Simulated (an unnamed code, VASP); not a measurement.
# Cross-check of Cu2Ru (Cu-Ru-Cu stack, (111) layers) between VASP and the unnamed code, part 2 of 2

Wanted: the spread between two codes on one cell, functional and k mesh. Of the first pair: The structure shown is the start of the unnamed-code relaxation below; VASP solves that cell, so the two are compared at the walk's first step.

VASP 6.6.1 and the unnamed code.

So far. Step 3 (VASP: single point, PBEsol, start cell, pair 1): The run ends at a pressure of -3.20 GPa, with forces up to 0.57 eV/Å.

## Step 6: VASP: single point, PBEsol, relaxed cell, pair 2

Level of this step: PBEsol; plane waves and PAW (Cu, Ru_pv) (VASP).

The same cell, functional, mesh and smearing now go to VASP, with its own data sets.

The input, INCAR:

```
SYSTEM = Cu2Ru
PREC = Accurate
ENCUT = 520
EDIFF = 1E-06
NELM = 120
ISMEAR = 0
SIGMA = 0.1
LREAL = .FALSE.
ALGO = Normal
GGA = PS
NBANDS = 24
LASPH = .TRUE.
LORBIT = 11
LWAVE = .FALSE.
LCHARG = .FALSE.
ISIF = 2
LDIPOL = .TRUE.
IDIPOL = 3
DIPOL = 0.5 0.5 0.236
LVHAR = .TRUE.
GGA_COMPAT = .FALSE.
NELMDL = -8
KPAR = 2
```

The input, POSCAR:

```
Cu2Ru
1.0
    2.5569390839      0.0000000000      0.0000000000
   -1.2784695419      2.2143742026      0.0000000000
    0.0000000000      0.0000000000     32.5290788497
Cu Ru
2 1
Direct
    0.0000000000      0.0000000000      0.1698916049
    0.6666666667      0.3333333333      0.3024408602
    0.3333333333      0.6666666667      0.2361662325
```

The input, KPOINTS:

```
Automatic mesh
0
Gamma
12 12 1
0 0 0
```

Potentials, in the order of the species: Cu and Ru_pv (PBE family, release 64).

Run with:

```
> mpirun -np 2 vasp_std
```

Some long numbers in the logs are rounded to 6 decimals here.

The log of the run:

```text
[banner, memory and clock lines left out]
running    2 mpi-ranks, on    1 nodes
[...]
[... a notice as in an earlier step ...]

 LDA part: xc-table for (Slater+PW92), standard interpolation
 POSCAR, INCAR and KPOINTS ok, starting setup
[...]
entering main loop
       N       E                     dE             d eps       ncg     rms          rms(c)
DAV:   1     0.276243895233E+03    0.27624E+03   -0.17260E+04  1152   0.140E+03
DAV:   2    -0.133008715019E+01   -0.27757E+03   -0.26767E+03   928   0.344E+02
DAV:   3    -0.197867291702E+02   -0.18457E+02   -0.17255E+02  1280   0.111E+02
DAV:   4    -0.204668322875E+02   -0.68010E+00   -0.67250E+00  1032   0.219E+01
[...]
DAV:  25    -0.167692421469E+02   -0.42844E-05   -0.99132E-08   672   0.491E-03    0.278E-04
DAV:  26    -0.167692448719E+02   -0.27250E-05   -0.70866E-08   672   0.172E-03    0.312E-04
DAV:  27    -0.167692451325E+02   -0.26061E-06   -0.12093E-08   824   0.228E-03
   1 F= -.16769245E+02 E0= -.16761192E+02  d E =-.161069E-01
```

OUTCAR, selected parts (step 6):

```text
  Total        0.1220462      0.1220462      0.0771360      0.0000000      0.0000000     -0.0000000
  in kB        1.0616755      1.0616755      0.6710032      0.0000000      0.0000000     -0.0000000
  external PRESSURE =       0.9314514 kB  Pullay stress =       0.0000000 kB

 POSITION                                       TOTAL-FORCE (eV/Angst)
 -----------------------------------------------------------------------------------
      0.00000      0.00000      5.52642         0.000000     -0.000000     -0.023884
      1.27847      0.73812      9.83812        -0.000000      0.000000      0.023884
     -0.00000      1.47625      7.68227         0.000000      0.000000      0.000000
 -----------------------------------------------------------------------------------
    total drift:                               -0.000002      0.000001     -0.000448

  FREE ENERGIE OF THE ION-ELECTRON SYSTEM (eV)
  ---------------------------------------------------
  free  energy   TOTEN  =       -16.7692451325 eV

  energy  without entropy=      -16.7531382720  energy(sigma->0) =      -16.76119170

[... 1 part as in an earlier step ...]

[... 2 further parts left out ...]
[key lines of the parts left out:]
E-fermi :  -2.2462
```

The run ends at a pressure of 0.09 GPa, with forces up to 0.024 eV/Å.

## Step 7: Side by side

What differs besides the data sets and the points named for the pairs above, as far as they apply: the data sets hold 54 valence electrons in the unnamed code (on its PAW soft_1 files) and 36 in VASP. Total energies have different zeros and are not compared.

The largest component of a force difference here is 24 meV/Å. Where the cell holds vacuum, a pressure given here is an average over it and none of the material.

## Step 8: unnamed code: relaxation, PBEsol

This run makes the geometry at which the two programs are then compared.

The structure compared here is the end of the unnamed-code relaxation.

The input, input.yaml:

```yaml
crystal:
  lattice:
    - [2.5569390839, 0.0, 0.0]
    - [-1.2784695419, 2.2143742026, 0.0]
    - [0.0, 0.0, 32.5290788497]
  atoms:
    - { symbol: Cu, position: [0.0, 0.0, 0.1698916049] }
    - { symbol: Ru, position: [0.3333333333, 0.6666666667, 0.2361662325] }
    - { symbol: Cu, position: [0.6666666667, 0.3333333333, 0.3024408602] }
  periodic: [true, true, false]
kpoints:
  mp_grid: { grid: [12, 12, 1] }
hamiltonian:
  xc: pbesol
  pseudopotentials: { kind: paw, paw: { folder: soft_1 }, xc_functional: pbe }
scf:
  occupations: { method: methfessel_paxton, width: 0.2 }
output:
  forces: true
  stress: true
  eigenvalues: true
relax:
  adjacent_minimum: "off"
  f_tol: 0.001
  max_steps: 60
  cell: { stress_2d_tol: 0.002 }
```

Run with:

```
> dft run input.yaml --threads 8 --pin off --max-ram 20480MiB --backend cpu --events-out ev --progress --plain --runs-dir out
```

The log of the run:

```text
[...]
Crystal: 3 atoms, lattice volume = 184.180 Å³
Basis set: ecut = 420 eV, 3703 PW (Γ), exchange–correlation on 36×36×450 points (8 copies of the dense FFT grid, shifted against one another)
Bands: 33, of which v1, the nominal top of the filled ones, is band 27 counted from 1 (26 counted from 0)
Symmetry: 12 space group operations
[...]
k-points: 19 of 144
[...]
--- Relaxed structure (4 steps of the walk, 4 accepted, 1 SCFs on fresh bases) ---
[...]
cell:  # Å, volume = 184.2163 Å³
    - [2.557189, -2.887036108264882e-11, 0]
    - [-1.278595, 2.214591, 0]
    - [0, 0, 32.5290788497]
  atoms:
    - { symbol: Cu, position: [0, 0, 0.169929] }
    - { symbol: Ru, position: [0.333333, 0.666667, 0.236166] }
    - { symbol: Cu, position: [0.666667, 0.333333, 0.302404] }
[key lines of the parts left out:]
SCF converged after 11 iterations
Free energy (F): -18992.058834 eV
Fermi energy:    -5.193894 eV
P = ½ c Tr σ = -0.0007 N/m
```

The job ended after 9.4 s (8 threads of Arm Neoverse V1, shared host; peak memory 0.72 GiB).

## Step 9: VASP: single point, PBEsol, relaxed cell, pair 3

The same cell, functional, mesh and smearing now go to VASP, with its own data sets.

Edit INCAR of step 6 so:

```diff
@@ -5,4 +5,4 @@
 NELM = 120
-ISMEAR = 0
-SIGMA = 0.1
+ISMEAR = 1
+SIGMA = 0.2
 LREAL = .FALSE.
```

The input, POSCAR:

```
Cu2Ru
1.0
    2.5571890701      0.0000000000      0.0000000000
   -1.2785945350      2.2145906970      0.0000000000
    0.0000000000      0.0000000000     32.5290788497
Cu Ru
2 1
Direct
    0.0000000000      0.0000000000      0.1699285736
    0.6666666667      0.3333333333      0.3024038915
    0.3333333333      0.6666666667      0.2361662325
```

KPOINTS is that of step 6.

Run with:

```
> mpirun -np 2 vasp_std
```

The log of the run:

```text
[... set-up lines as in an earlier step ...]
 entering main loop
       N       E                     dE             d eps       ncg     rms          rms(c)
DAV:   1     0.281225508211E+03    0.28123E+03   -0.17275E+04  1152   0.142E+03
DAV:   2    -0.695245977212E+00   -0.28192E+03   -0.27213E+03   928   0.352E+02
DAV:   3    -0.197357461059E+02   -0.19041E+02   -0.17772E+02  1272   0.112E+02
DAV:   4    -0.204497878896E+02   -0.71404E+00   -0.70766E+00  1040   0.229E+01
[...]
DAV:  25    -0.167614530007E+02   -0.33776E-05   -0.27439E-07   656   0.135E-02    0.262E-04
DAV:  26    -0.167614549382E+02   -0.19375E-05   -0.71423E-08   728   0.199E-03    0.412E-04
DAV:  27    -0.167614551508E+02   -0.21261E-06   -0.24519E-08   792   0.332E-03
   1 F= -.16761455E+02 E0= -.16761417E+02  d E =-.113326E-03
```

From OUTCAR (step 9):

```text
  Total        0.1243003      0.1243003      0.0753556      0.0000000      0.0000000      0.0000000
  in kB        1.0810724      1.0810724      0.6553877      0.0000000      0.0000000      0.0000000
  external PRESSURE =       0.9391775 kB  Pullay stress =       0.0000000 kB

 POSITION                                       TOTAL-FORCE (eV/Angst)
 -----------------------------------------------------------------------------------
      0.00000      0.00000      5.52762        -0.000000      0.000000     -0.024630
      1.27859      0.73820      9.83692         0.000000     -0.000000      0.024630
     -0.00000      1.47639      7.68227        -0.000000      0.000000     -0.000000
 -----------------------------------------------------------------------------------
    total drift:                               -0.000001      0.000001     -0.000490

  FREE ENERGIE OF THE ION-ELECTRON SYSTEM (eV)
  ---------------------------------------------------
  free  energy   TOTEN  =       -16.7614551508 eV

  energy  without entropy=      -16.7613418245  energy(sigma->0) =      -16.76141738

[... 1 part as in an earlier step ...]

[... 2 further parts left out ...]
[key lines of the parts left out:]
E-fermi :  -2.2329
```

The run ends at a pressure of 0.09 GPa, with forces up to 0.025 eV/Å.

## Step 10: Differences

What differs besides the data sets and the points named for the pairs above, as far as they apply: the data sets hold 54 valence electrons in the unnamed code (on its PAW soft_1 files) and 36 in VASP. Total energies have different zeros and are not compared.

The largest component of a force difference here is 25 meV/Å. Where the cell holds vacuum, a pressure given here is an average over it and none of the material.

## Step 11: Results

| Quantity | Value |
| --- | --- |
| r.m.s. force difference (single point, PBEsol, start cell, pair 1) | 3.8 % of the r.m.s. force |
| r.m.s. force difference (single point, PBEsol, relaxed cell, pair 2) | 11 meV/Å |
| r.m.s. force difference (single point, PBEsol, relaxed cell, pair 3) | 12 meV/Å |

The r.m.s. force difference is 3.8 % of the r.m.s. force (single point, PBEsol, start cell, pair 1), beyond the 3 % picked in this series as the mark of a large difference. The data sets hold unlike numbers of valence electrons (54 in the unnamed code and 36 in VASP), so part of the differences may come from the potentials. How closely two codes agree says nothing of how well the functional describes the real material.

[Lines on the potential files, build, host, timing and source positions are cut from VASP's logs without a mark.]

[Logs are printed without paths, hosts, clocks, repeated set-up lines and the standing remarks that a program may print on its own settings, such as how far it seeks lower states.]

[Hosts, paths, dates, database ids (printed as entryN), source tags and the programs' standing remarks are cut or masked in the printed files.]
